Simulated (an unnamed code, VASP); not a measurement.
**GaCuSe2: VASP beside the unnamed code**

Aim: how closely do two programs agree when they are given the same cell, functional and k mesh? The cell is taken from a series of runs on this material, whose earlier steps may have relaxed, scaled, displaced or heated it; both programs get it as it stands.

Calculated with the unnamed code; plane waves, with VASP 6.6.1 beside it; G0W0 gap at PBE.

In doubt: one-shot GW on d or f shells is unsure (step 3), so the values of those runs are not to be relied on.

## Step 1: The starting structure

It takes space group I-42d (No. 122, tetragonal). Conventional cell: a = 5.619 Å, b = 5.619 Å, c = 11.026 Å, α = 90.00°, β = 90.00°, γ = 90.00°. Ga has 4 Se at 2.44 Å nearest. Nearest to Cu lie 4 Se at 2.40 Å. Nearest to Se lie 2 Cu at 2.40 Å and 2 Ga at 2.44 Å. Farther neighbours and most contacts between anions are not listed.

Coordinates:

```cif
data_structure
_symmetry_space_group_name_H-M 'I-42d'
_symmetry_Int_Tables_number 122
_cell_length_a 5.6191
_cell_length_b 5.6191
_cell_length_c 11.0260
_cell_angle_alpha 90.000
_cell_angle_beta 90.000
_cell_angle_gamma 90.000
_cell_volume 348.14
loop_
_atom_site_label
_atom_site_type_symbol
_atom_site_symmetry_multiplicity
_atom_site_Wyckoff_symbol
_atom_site_fract_x
_atom_site_fract_y
_atom_site_fract_z
_atom_site_occupancy
Ga1 Ga 4 b 0.50000 0.50000 0.00000 1
Cu1 Cu 4 a 0.00000 0.00000 0.00000 1
Se1 Se 8 d 0.24337 0.25000 0.12500 1
```

## Step 2: VASP: G0W0 gap, PBE

Quasiparticle shifts depend on high empty states and on the cores, so they are the hardest test of two PAW sets.

Lines of VASP's logs that name or quote its potential files are left out.

The run reads the wave functions of an earlier VASP run, which isn't shown here.

INCAR

```
SYSTEM = GaCuSe2
PREC = Accurate
ENCUT = 500
ISMEAR = 0
SIGMA = 0.01
LREAL = .FALSE.
GGA = PE
NBANDS = 704
LASPH = .TRUE.
ALGO = EVGW0
NELMGW = 1
ENCUTGW = 140
NOMEGA = 64
PRECFOCK = Fast
NBANDSGW = 64
LWAVE = .FALSE.
LCHARG = .FALSE.
```

POSCAR

```
GaCuSe2
1.0
   -2.8095500000      2.8095500000      5.5130000000
    2.8095500000     -2.8095500000      5.5130000000
    2.8095500000      2.8095500000     -5.5130000000
Ga Cu Se
2 2 4
Direct
    0.5000000000      0.5000000000      0.0000000000
    0.2500000000      0.7500000000      0.5000000000
    0.0000000000      0.0000000000      0.0000000000
    0.7500000000      0.2500000000      0.5000000000
    0.3750000000      0.3683746378      0.4933746378
    0.6316253622      0.1250000000      0.0066253622
    0.8750000000      0.8816253622      0.5066253622
    0.1183746378      0.6250000000      0.9933746378
```

KPOINTS

```
Automatic mesh
0
Gamma
4 4 4
0 0 0
```

The projector-augmented-wave data sets are Ga_d_GW, Cu_sv_GW and Se_GW (PBE family, release 64).

Launch:

```sh
$ mpirun -np 16 vasp_std
```

Numbers of over 12 decimals in the logs are rounded to 6 here.

Output:

```text
[banner, memory and clock lines left out]
running   16 mpi-ranks, on    1 nodes
 distrk:  each k-point on   16 cores,    1 groups
 distr:  one band on    1 cores,   16 groups

 POSCAR found type information on POSCAR GaCuSe
 POSCAR found :  3 types and       8 ions
|                                                                             |
|           W    W    AA    RRRRR   N    N  II  N    N   GGGG   !!!           |
|           W    W   A  A   R    R  NN   N  II  NN   N  G    G  !!!           |
|           W    W  A    A  R    R  N N  N  II  N N  N  G       !!!           |
|           W WW W  AAAAAA  RRRRR   N  N N  II  N  N N  G  GGG   !            |
|           WW  WW  A    A  R   R   N   NN  II  N   NN  G    G                |
|           W    W  A    A  R    R  N    N  II  N    N   GGGG   !!!           |
|                                                                             |
|     For optimal performance we recommend to set                             |
|       NCORE = 2 up to number-of-cores-per-socket                            |
|     NCORE specifies how many cores store one orbital (NPAR=cpu/NCORE).      |
|     This setting can greatly improve the performance of VASP for DFT.       |
|     The default, NCORE=1 might be grossly inefficient on modern             |
|     multi-core architectures or massively parallel machines. Do your [...]  |
|     Unfortunately you need to use the default for GW and RPA                |
|     calculations (for HF NCORE is supported but not extensively tested      |
|     yet).                                                                   |
|                                                                             |

|                                                                             |
|           W    W    AA    RRRRR   N    N  II  N    N   GGGG   !!!           |
|           W    W   A  A   R    R  NN   N  II  NN   N  G    G  !!!           |
|           W    W  A    A  R    R  N N  N  II  N N  N  G       !!!           |
|           W WW W  AAAAAA  RRRRR   N  N N  II  N  N N  G  GGG   !            |
|           WW  WW  A    A  R   R   N   NN  II  N   NN  G    G                |
|           W    W  A    A  R    R  N    N  II  N    N   GGGG   !!!           |
|                                                                             |
|     The default for ENCUTGWSOFT is different in this version of VASP.       |
|     please manually set ENCUTGWSOFT =140 in the INCAR file.                 |
|                                                                             |

 LDA part: xc-table for (Slater+PW92), standard interpolation
 found WAVECAR, reading the header
 POSCAR, INCAR and KPOINTS ok, starting setup
 FFT: planning ... GRIDC
 FFT: planning ... GRID_SOFT
 FFT: planning ... GRID
 reading WAVECAR
 the WAVECAR file was read successfully
 initial charge from wavefunction

 The Fermi energy was updated, please check that it is located mid-gap
 values below the HOMO (VB) or above the LUMO (CB) will cause erroneous energies
 E-fermi :   4.1127

 calculate exact exchange contribution
 the WAVEDER file was read successfully
|                                                                             |
|           W    W    AA    RRRRR   N    N  II  N    N   GGGG   !!!           |
|           W    W   A  A   R    R  NN   N  II  NN   N  G    G  !!!           |
|           W    W  A    A  R    R  N N  N  II  N N  N  G       !!!           |
|           W WW W  AAAAAA  RRRRR   N  N N  II  N  N N  G  GGG   !            |
|           WW  WW  A    A  R   R   N   NN  II  N   NN  G    G                |
|           W    W  A    A  R    R  N    N  II  N    N   GGGG   !!!           |
|                                                                             |
|     Automatic setting of frequency mesh for GW failed. Frequency mesh       |
|     properly not suitable for determining QP energies. Consider             |
|     increasing number of kpoints.                                           |
|                                                                             |

energies w=
    0.000    0.000    1.207    0.000    2.411    0.000    3.610    0.000
    4.801    0.000    5.983    0.000    7.153    0.000    8.311    0.000
    9.454    0.000   10.583    0.000   11.697    0.000   12.795    0.000
   13.879    0.000   14.949    0.000   16.005    0.000   17.049    0.000
   18.081    0.000   19.104    0.000   20.119    0.000   21.127    0.000
   22.131    0.000   23.132    0.000   24.132    0.000   25.134    0.000
   26.139    0.000   27.151    0.000   28.171    0.000   29.202    0.000
   30.247    0.000   31.310    0.000   32.393    0.000   33.501    0.000
   34.637    0.000   35.804    0.000   37.010    0.000   38.257    0.000
   39.553    0.000   40.903    0.000   42.316    0.000   43.800    0.000
   45.365    0.000   47.021    0.000   48.781    0.000   50.662    0.000
   52.680    0.000   54.857    0.000   57.217    0.000   59.790    0.000
   62.613    0.000   65.730    0.000   69.197    0.000   73.082    0.000
   77.472    0.000   82.479    0.000   88.249    0.000   94.978    0.000
  102.931    0.000  112.477    0.000  124.149    0.000  138.743    0.000
  157.500    0.000  182.473    0.000  217.319    0.000  269.248    0.000
 responsefunction array rank=     672
 LDA part: xc-table for (Slater+PW92), standard interpolation

 allocating   4 responsefunctions rank=   672
 shmem allocating  64 responsefunctions rank=   672
 response function shared by NCSHMEM nodes    1
 Doing            4  frequencies on each core in blocks of           64
NQ=   1    0.0000    0.0000    0.0000,
|.........|.........|.........|.........|.........|.........|.........|.........
 performed       4888000 updates of chi_q(r,r)
 total number of BLAS operations      17190.93 Gflops
NQ=   2    0.2500    0.0000    0.0000,
|.........|.........|.........|.........|.........|.........|.........|.........
 performed      13651000 updates of chi_q(r,r)
 total number of BLAS operations      47914.96 Gflops
NQ=   3    0.5000    0.0000    0.0000,
|.........|.........|.........|.........|.........|.........|.........|.........
 performed      20882000 updates of chi_q(r,r)
 total number of BLAS operations      72508.04 Gflops
NQ=   4    0.2500    0.2500    0.0000,
|.........|.........|.........|.........|.........|.........|.........|.........
 performed      28924000 updates of chi_q(r,r)
 total number of BLAS operations     100364.93 Gflops
NQ=   5    0.5000    0.2500    0.0000,
|.........|.........|.........|.........|.........|.........|.........|.........
 performed      38408000 updates of chi_q(r,r)
 total number of BLAS operations     132421.82 Gflops
NQ=   6   -0.2500    0.2500    0.0000,
|.........|.........|.........|.........|.........|.........|.........|.........
 performed      45729000 updates of chi_q(r,r)
 total number of BLAS operations     158872.36 Gflops
NQ=   7    0.5000    0.5000    0.0000,
|.........|.........|.........|.........|.........|.........|.........|.........
 performed      51518000 updates of chi_q(r,r)
 total number of BLAS operations     178804.48 Gflops
NQ=   8    0.2500    0.2500    0.2500,
|.........|.........|.........|.........|.........|.........|.........|.........
 performed      56676000 updates of chi_q(r,r)
 total number of BLAS operations     195921.17 Gflops
NQ=   9   -0.2500    0.2500    0.2500,
|.........|.........|.........|.........|.........|.........|.........|.........
 performed      63997000 updates of chi_q(r,r)
 total number of BLAS operations     221050.37 Gflops
NQ=  10    0.5000    0.5000    0.2500,
|.........|.........|.........|.........|.........|.........|.........|.........
 performed      71318000 updates of chi_q(r,r)
 total number of BLAS operations     245645.32 Gflops
NQ=  11   -0.2500    0.5000    0.2500,
|.........|.........|.........|.........|.........|.........|.........|.........
 performed      80081000 updates of chi_q(r,r)
 total number of BLAS operations     275999.19 Gflops
NQ=  12   -0.2500   -0.2500    0.2500,
|.........|.........|.........|.........|.........|.........|.........|.........
 performed      85960000 updates of chi_q(r,r)
 total number of BLAS operations     296926.08 Gflops
NQ=  13    0.5000    0.5000    0.5000,
|.........|.........|.........|.........|.........|.........|.........|.........
 performed      90848000 updates of chi_q(r,r)
 total number of BLAS operations     314065.19 Gflops
 resolving degeneracies of screened two electron integrals

 calculate QP shifts <psi_nk| G(iteration)W_0 |psi_nk>: iteration 1
 entering main loop
```

Hardware: 16 MPI ranks of Intel Xeon 6975P-C (Granite Rapids), shared host.

OUTCAR, selected parts (step 2):

```text
ion  position               nearest neighbor table
   1  0.500  0.500  0.000-   7 2.44   8 2.44   5 2.44   6 2.44
   2  0.250  0.750  0.500-   6 2.44   5 2.44   8 2.44   7 2.44
   3  0.000  0.000  0.000-   5 2.40   6 2.40   7 2.40   8 2.40
   4  0.750  0.250  0.500-   7 2.40   8 2.40   5 2.40   6 2.40
   5  0.375  0.368  0.493-   3 2.40   4 2.40   1 2.44   2 2.44
   6  0.632  0.125  0.007-   3 2.40   4 2.40   2 2.44   1 2.44
   7  0.875  0.882  0.507-   4 2.40   3 2.40   1 2.44   2 2.44
   8  0.118  0.625  0.993-   4 2.40   3 2.40   2 2.44   1 2.44

  LATTYP: Found a body centered tetragonal cell.
 ALAT       =     5.6191000000
 C/A-ratio  =     1.9622359453

 Subroutine GETGRP returns: Found  8 space group operations
 (whereof  4 operations were pure point group operations)

The static configuration has the point symmetry S_4 .
 The point group associated with its full space group is D_2d.

 Found     13 irreducible k-points:

   k-points           NKPTS =     13   k-points in BZ     NKDIM =     64   number of bands    NBANDS=    704

   dimension x,y,z NGX =    50 NGY =   50 NGZ =   50
   dimension x,y,z NGXF=   100 NGYF=  100 NGZF=  100

   ENCUT  =  500.0 eV  36.75 Ry    6.06 a.u.  12.39 12.39 12.39*2*pi/ulx,y,z

   NELECT =      88.0000    total number of electrons

  energy-cutoff  :      500.00
  volume of cell :      174.07
      direct lattice vectors                 reciprocal lattice vectors
    -2.809550000  2.809550000  5.513000000     0.000000000  0.177964443  0.090694722
     2.809550000 -2.809550000  5.513000000     0.177964443  0.000000000  0.090694722
     2.809550000  2.809550000 -5.513000000     0.177964443  0.177964443  0.000000000

 k-points in reciprocal lattice and weights: Automatic mesh
   0.00000000  0.00000000  0.00000000       0.016
   0.25000000  0.00000000  0.00000000       0.125
   0.50000000  0.00000000  0.00000000       0.062
   0.25000000  0.25000000  0.00000000       0.125
   0.50000000  0.25000000  0.00000000       0.250
  -0.25000000  0.25000000  0.00000000       0.062
   0.50000000  0.50000000  0.00000000       0.031
   0.25000000  0.25000000  0.25000000       0.031
  -0.25000000  0.25000000  0.25000000       0.062
   0.50000000  0.50000000  0.25000000       0.062
  -0.25000000  0.50000000  0.25000000       0.125
  -0.25000000 -0.25000000  0.25000000       0.031
   0.50000000  0.50000000  0.50000000       0.016

 E-fermi :   4.1127

 QP shifts <psi_nk| G(iteration)W_0 |psi_nk>: iteration 1
 for sc-GW calculations column KS-energies equals QP-energies in previous step
 and V_xc(KS)=  KS-energies - (<T + V_ion + V_H > + <T+V_H+V_ion>^1  + <V_x>^1)
 k-point   1 :       0.0000    0.0000    0.0000
  band No.  KS-energies  QP-energies   sigma(KS)   V_xc(KS)     V^pw_x(r,r')   Z            occupation Imag(sigma)
    ...
     41       2.4093       1.7291     -28.2192     -27.2340     -35.5219       0.6904       2.0000       0.9113
     42       3.9234       3.3221     -21.6760     -20.8640     -25.4939       0.7405       2.0000       0.4855
     43       3.9234       3.3221     -21.6760     -20.8640     -25.4939       0.7405       2.0000       0.4855
     44       4.0487       3.4301     -21.9605     -21.1249     -25.8810       0.7403       2.0000       0.4930
     45       4.1768       4.5622     -11.0074     -11.4897      -7.8832       0.7992       0.0000      -0.2590
     46       5.8805       6.0250     -10.6008     -10.7814      -7.4799       0.8002       0.0000      -0.3344
     47       6.1199       6.4937     -12.8440     -13.3191      -9.8399       0.7867       0.0000      -0.3381
     48       7.9716       8.3165     -10.1675     -10.6007      -6.0836       0.7961       0.0000      -0.4645
    ...

 k-point   2 :       0.2500    0.0000    0.0000
  band No.  KS-energies  QP-energies   sigma(KS)   V_xc(KS)     V^pw_x(r,r')   Z            occupation Imag(sigma)
    ...
     41       2.5205       1.8455     -26.4703     -25.5080     -33.0093       0.7014       2.0000       0.8330
     42       2.9202       2.3367     -24.7962     -23.9789     -30.3548       0.7139       2.0000       0.7130
     43       3.4152       2.7809     -22.1806     -21.3152     -26.5571       0.7329       2.0000       0.5685
     44       3.7910       3.1568     -22.0681     -21.2070     -26.2246       0.7366       2.0000       0.5293
     45       5.5686       5.9194     -12.5726     -13.0177      -9.6969       0.7881       0.0000      -0.2841
     46       6.4368       6.8654     -12.2819     -12.8260      -8.9714       0.7878       0.0000      -0.3728
     47       6.8159       7.0172     -10.4623     -10.7141      -7.0043       0.7994       0.0000      -0.3833
     48       7.3048       7.6112     -10.4648     -10.8483      -6.7009       0.7989       0.0000      -0.4110
    ...

 k-point   3 :       0.5000    0.0000    0.0000
  band No.  KS-energies  QP-energies   sigma(KS)   V_xc(KS)     V^pw_x(r,r')   Z            occupation Imag(sigma)
    ...
     41       2.6506       1.9809     -23.8540     -22.9201     -29.2692       0.7171       2.0000       0.7161
     42       2.7765       2.1049     -25.1062     -24.1596     -31.1243       0.7095       2.0000       0.7739
     43       2.8689       2.1958     -24.9072     -23.9619     -30.7298       0.7120       2.0000       0.7470
     44       3.4511       2.7853     -22.6858     -21.7734     -27.3870       0.7297       2.0000       0.6045
     45       6.1613       6.6376     -12.1352     -12.7403      -8.7393       0.7872       0.0000      -0.3622
     46       6.5040       6.9879     -11.5033     -12.1159      -7.8456       0.7900       0.0000      -0.3989
     47       7.2160       7.4871      -9.8323     -10.1709      -5.9662       0.8004       0.0000      -0.4209
     48       8.0863       8.4787     -10.4370     -10.9302      -6.2709       0.7956       0.0000      -0.4756
    ...

 k-point   4 :       0.2500    0.2500    0.0000
  band No.  KS-energies  QP-energies   sigma(KS)   V_xc(KS)     V^pw_x(r,r')   Z            occupation Imag(sigma)
    ...
     41       2.6326       1.9365     -25.2678     -24.2852     -31.4162       0.7085       2.0000       0.8032
     42       2.8756       2.1955     -24.9145     -23.9587     -30.7722       0.7115       2.0000       0.7486
     43       3.5588       2.9188     -22.5061     -21.6321     -26.9433       0.7323       2.0000       0.5649
     44       3.6014       2.9507     -22.3609     -21.4734     -26.7646       0.7332       2.0000       0.5638
     45       5.2798       5.6697     -11.3852     -11.8766      -8.1553       0.7933       0.0000      -0.3088
     46       6.0306       6.4136     -12.1185     -12.6035      -8.9491       0.7897       0.0000      -0.3439
     47       6.8514       7.1139     -10.2562     -10.5840      -6.5722       0.8009       0.0000      -0.3893
     48       7.0244       7.2630     -10.0846     -10.3823      -6.3776       0.8013       0.0000      -0.3966
    ...

[... 4 further parts left out ...]
```

This run has no spin polarisation, so a moment on Cu, if there is one, isn't seen.

## Going back to the frequency grid

Before these numbers are used, one warning in the log of VASP's run of step 2 needs an answer:

```text
 -----------------------------------------------------------------------------
|                                                                             |
|           W    W    AA    RRRRR   N    N  II  N    N   GGGG   !!!           |
|           W    W   A  A   R    R  NN   N  II  NN   N  G    G  !!!           |
|           W    W  A    A  R    R  N N  N  II  N N  N  G       !!!           |
|           W WW W  AAAAAA  RRRRR   N  N N  II  N  N N  G  GGG   !            |
|           WW  WW  A    A  R   R   N   NN  II  N   NN  G    G                |
|           W    W  A    A  R    R  N    N  II  N    N   GGGG   !!!           |
|                                                                             |
|     Automatic setting of frequency mesh for GW failed. Frequency mesh       |
|     properly not suitable for determining QP energies. Consider             |
|     increasing number of kpoints.                                           |
|                                                                             |
 -----------------------------------------------------------------------------
```

The input set NOMEGA = 64 and nothing else about the grid, which reaches 269 eV with a spacing of 1.13 eV near 10 eV. Its first step, 1.21 eV, is too large beside a starting gap of 0.13 eV. The warning suggests more k points, but the grid itself can be refined on the same mesh. Unless CSHIFT is set, fewer frequencies also mean a wider broadening of the response, and a wide broadening shifts the quasiparticle levels.

The cure is more frequencies, with the end of the grid's dense part (OMEGAMAX) set by hand. CSHIFT is fixed as well, or the broadening would change with every grid. After a fresh ground state and empty bands, the GW step runs with these changes:

```diff
-NOMEGA = 64
+NOMEGA = 768
+MAXMEM = 1400
+OMEGAMAX = 30
+CSHIFT = 0.2
```

MAXMEM only caps each rank's memory. Started by `mpirun -np 32 vasp_std`, it gives these band edges in OUTCAR:

```text
 k-point   1 :       0.0000    0.0000    0.0000
  band No.  KS-energies  QP-energies   sigma(KS)   V_xc(KS)     V^pw_x(r,r')   Z            occupation Imag(sigma)
    ...
     44       4.0487       3.6893     -21.6541     -21.1249     -25.8813       0.6791       2.0000       0.0686
     45       4.1768       4.3734     -11.2239     -11.4897      -7.8833       0.7396       0.0000      -0.0516
```

The series that tests it:

| run | NOMEGA | OMEGAMAX (eV) | CSHIFT (eV) | spacing near 10 eV (eV) | grid warning | gap (eV) |
| --- | --- | --- | --- | --- | --- | --- |
| first run | 64 | default | default | 1.13 | yes | 1.132 |
| the same again | 64 | default | default | 1.13 | yes | 1.132 |
| test | 192 | 30 | 0.4 | 0.12 | yes | 0.757 |
| test | 192 | 30 | 0.2 | 0.12 | yes | 0.691 |
| test | 384 | 30 | 0.2 | 0.06 | yes | 0.689 |
| rerun | 768 | 30 | 0.2 | 0.05 | no | 0.684 |
| test | 768 | 30 | 0.1 | 0.05 | no | 0.655 |

Doubling the grid from 384 to 768 points moves the gap by 5 meV, and the warning is gone. By the logs the larger grid is hardly any finer near 10 eV, so it doesn't test the spacing there. Halving the broadening from 0.4 to 0.2 eV moves it by 66 meV, and halving it again by 29 meV. So the frequency integration is still uncertain by about 0.07 eV. The first run was on 16 MPI ranks of Intel Xeon 6975P-C (Granite Rapids), shared host. The new runs used another build of VASP 6.6.1, on 32 MPI ranks of AMD EPYC (Zen 3) in a virtual machine, shared host.

The quasiparticle gap on this mesh is 0.68 eV, not 1.13 eV: the first grid put it 0.45 eV (65 %) too high. Any other number that rests on VASP's first quasiparticle levels is still that of the coarse grid. The reruns keep the bands, response cutoff and k mesh of the first, so they say nothing about convergence in those.

[end of part 1 of 2]

[Lines on the potential files, build, host, timing and source positions are cut from VASP's logs without a mark.]

[Logs are printed without paths, hosts, clocks, repeated set-up lines and the standing remarks that a program may print on its own settings, such as how far it seeks lower states.]

[Hosts, paths, dates, database ids (printed as entryN), source tags and the programs' standing remarks are cut or masked in the printed files.]
